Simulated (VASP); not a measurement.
Here is a VASP 6.6.1 calculation.

Contents of INCAR:

```
PREC = Accurate
ENCUT = 600
EDIFF = 1E-7
ISMEAR = 0
SIGMA = 0.1
LREAL = False
LASPH = True
NELM = 100
ALGO = Normal
ISIF = 3
LWAVE = False
LCHARG = False
GGA = PE
IBRION = 2
NSW = 90
EDIFFG = -0.04
```

Contents of KPOINTS:

```
regular mesh
0
Gamma
  6 6 1
```

File POSCAR:

```
AlP5
1.0
    3.2381298000      0.0000000000      0.0000000000
   -1.6190649000      2.8043026600      0.0000000000
    0.0000000000      0.0000000000     15.6759028800
Al P
1 5
Direct
    0.0000000000      0.0000000000      0.0000000000
    0.3333333300      0.6666666700      0.8205980100
    0.0000000000      0.0000000000      0.6637480300
    0.3333333300      0.6666666700      0.5000000000
    0.0000000000      0.0000000000      0.3362519700
    0.3333333300      0.6666666700      0.1794019900
```

Potentials or basis: VASP PAW PBE potentials, release 64 (Al, P).

Launch:

```bash
$ cat potpaw_PBE.64/Al/POTCAR potpaw_PBE.64/P/POTCAR > POTCAR
$ mpirun -np 1 vasp_std > vasp.out
```

Q: Estimate the relaxed cell.

A: a = 2.734 Å, b = 2.734 Å, c = 13.689 Å, α = 90.00°, β = 90.00°, γ = 120.00°.

Q: Estimate the space group after relaxing (to 0.1 Å).

A: P-6m2 (No. 187).

Q: What does it give for the relaxed volume?

A: 14.77 Å³/atom.

Final structure:
```
Al P
1.0
     2.73404    0.00000    0.00000
    -1.36702    2.36775    0.00000
     0.00000    0.00000   13.68858
Al P
1 5
Direct
  0.00000 0.00000 0.00000
  0.33333 0.66667 0.83614
  0.00000 0.00000 0.66228
  0.33333 0.66667 0.50000
  0.00000 0.00000 0.33772
  0.33333 0.66667 0.16386
```

Caveat: the k points lie up to 0.46 Å⁻¹ apart in the final cell; the volume moved by over 15 % at a fixed basis, so the end points are rough; the highest band isn't always empty, so the run may have too few bands.

Cost: the PBE cell relaxation behind this (6 atoms in its input) needed 21 min (wall time) on one MPI rank of Intel Xeon 6975P-C (Granite Rapids). The host was shared with other jobs, which can slow a run.

Refining the calculation:

The output of the VASP run above holds a warning:

```
Your highest band is occupied at some k-points! Unless you are
performing a calculation for an insulator or semiconductor, without
unoccupied bands, you have included TOO FEW BANDS!! Please increase
the parameter NBANDS in file INCAR to ensure that the highest band
is unoccupied at all k-points. It is always recommended to include
a few unoccupied bands to accelerate the convergence of
molecular-dynamics runs (even for insulators or semiconductors),
since the presence of unoccupied bands improves wavefunction
prediction and helps to suppress 'band-crossings'.
```

With 18 bands the highest one wasn't always empty. A run without an empty band can't tell whether further states should be occupied, and if they should, its results are off.

The run was repeated with this line in the INCAR, all else as before:

```
NBANDS = 26
```

The warning no longer appears.

|  | first run | second run |
| --- | --- | --- |
| energy per atom, σ → 0 (eV) | -4.4971 | -4.5022 |
| relaxed volume per atom (Å³) | 14.77 | 14.62 |
| relaxed length of the first cell vector (Å) | 2.734 | 2.723 |

With the change the energy per atom falls by 0.0051 eV and the relaxed volume per atom shrinks by 0.15 Å³ (1.0 %). A relaxation stops anywhere within its force threshold, so in a soft cell part of that change may come from there. As far as this setting goes, the second run's values are the better ones. But the second run ends far from its input cell, whose plane waves it kept, so it should be relaxed again from there. The other settings and the input cell are as before, and weren't tested.

Both runs used VASP 6.6.1, the later one in a build with local bug fixes that don't change this comparison. The second took 8.7 min on one core of an Intel Xeon Platinum 8375C, on a shared host.
